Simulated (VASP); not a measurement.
Set up this calculation in VASP 6.6.1, as the native input.

* Task: relaxation of cell and atoms
* Functional: PBE
* Dispersion: D3(BJ)
* Potentials or basis: VASP PAW PBE potentials, release 64 (Al, Pd)
* Cutoff: 500 eV
* k mesh: 4 × 4 × 4
* Occupations: gaussian, width 0.3 eV
* Spin: no spin polarisation
* Dipole correction: no
* Further INCAR settings: ALGO = Normal; EDIFF = 1e-07; IBRION = 2; EDIFFG = -0.1; NSW = 80; ISIF = 3

The structure of Al3Pd lies in POSCAR:

```
Al3Pd
1.0
    3.9469100000      0.0000000000      0.0000000000
    0.0000000000      3.9469100000      0.0000000000
    0.0000000000      0.0000000000      3.9469100000
Al Pd
3 1
Direct
    0.0000000000      0.5000000000      0.5000000000
    0.5000000000      0.0000000000      0.5000000000
    0.5000000000      0.5000000000      0.0000000000
    0.0000000000      0.0000000000      0.0000000000
```

One way to write it, as run:

INCAR

```
ALGO     = Normal         # electronic algorithm
EDIFF    = 1E-7           # SCF threshold, eV
EDIFFG   = -0.1           # ionic threshold
ENCUT    = 500            # plane-wave cutoff, eV
GGA      = PE             # functional
GGA_COMPAT= False        
IBRION   = 2              # ionic algorithm
ISIF     = 3              # what is computed and relaxed
ISMEAR   = 0              # smearing method
IVDW     = 12             # dispersion correction
LASPH    = True           # aspherical terms in the spheres
LCHARG   = False          # write CHGCAR
LREAL    = False          # projectors in reciprocal space
LWAVE    = False          # write WAVECAR
NELM     = 120            # most SCF steps
NELMIN   = 4            
NSW      = 80             # ionic steps
PREC     = Accurate       # precision mode
SIGMA    = 0.3            # smearing width, eV
```

KPOINTS

```
k-points
0
Gamma
  4 4 4
```

Potentials or basis: VASP PAW PBE potentials, release 64 (Al, Pd).

Launch:

```sh
$ cat potpaw_PBE.64/Al/POTCAR potpaw_PBE.64/Pd/POTCAR > POTCAR
$ mpirun -np 1 vasp_std > vasp.out
```

Results of the run:

```
Relaxed volume                        : 14.95 Å³/atom
Relaxed cell                          : a = 3.910 Å, b = 3.910 Å, c = 3.910 Å, α = 90.00°, β = 90.00°, γ = 90.00°
Space group after relaxing (to 0.1 Å) : Pm-3m (No. 221)
Energy gained by relaxing             : 4.5 meV/atom
Ionic steps                           : 3
Pressure after relaxing               : 0.0 GPa
Dispersion energy per atom            : -0.435 eV
```

Caveat: the k points lie up to 0.40 Å⁻¹ apart in the final cell; the highest band isn't always empty, so the run may have too few bands; so wide a smearing shifts energies and pressures.

Run time: 41 s on 1 thread of Intel(R) Xeon(R) Processor (Emerald Rapids) (shared host), peak memory 0.17 GiB.

A second look at the settings:

There is a warning in the output of the VASP run above:

```
Your highest band is occupied at some k-points! Unless you are
performing a calculation for an insulator or semiconductor, without
unoccupied bands, you have included TOO FEW BANDS!! Please increase
the parameter NBANDS in file INCAR to ensure that the highest band
is unoccupied at all k-points. It is always recommended to include
a few unoccupied bands to accelerate the convergence of
molecular-dynamics runs (even for insulators or semiconductors),
since the presence of unoccupied bands improves wavefunction
prediction and helps to suppress 'band-crossings'.
```

With 13 bands the highest one wasn't always empty. A run without an empty band can't tell whether further states should be occupied, and if they should, its results are off.

So the calculation was run again with this line in the INCAR, all else as before:

```
NBANDS = 19
```

The warning no longer appears.

|  | first run | second run |
| --- | --- | --- |
| relaxed volume per atom (Å³) | 14.95 | 14.95 |
| relaxed length of the first cell vector (Å) | 3.910 | 3.910 |

Here the values hardly move, which could only be known by checking.

Both runs used VASP 6.6.1, the later one in a build with local bug fixes. The second took 30 s on one core of an Intel Xeon Platinum 8375C, on a shared host.
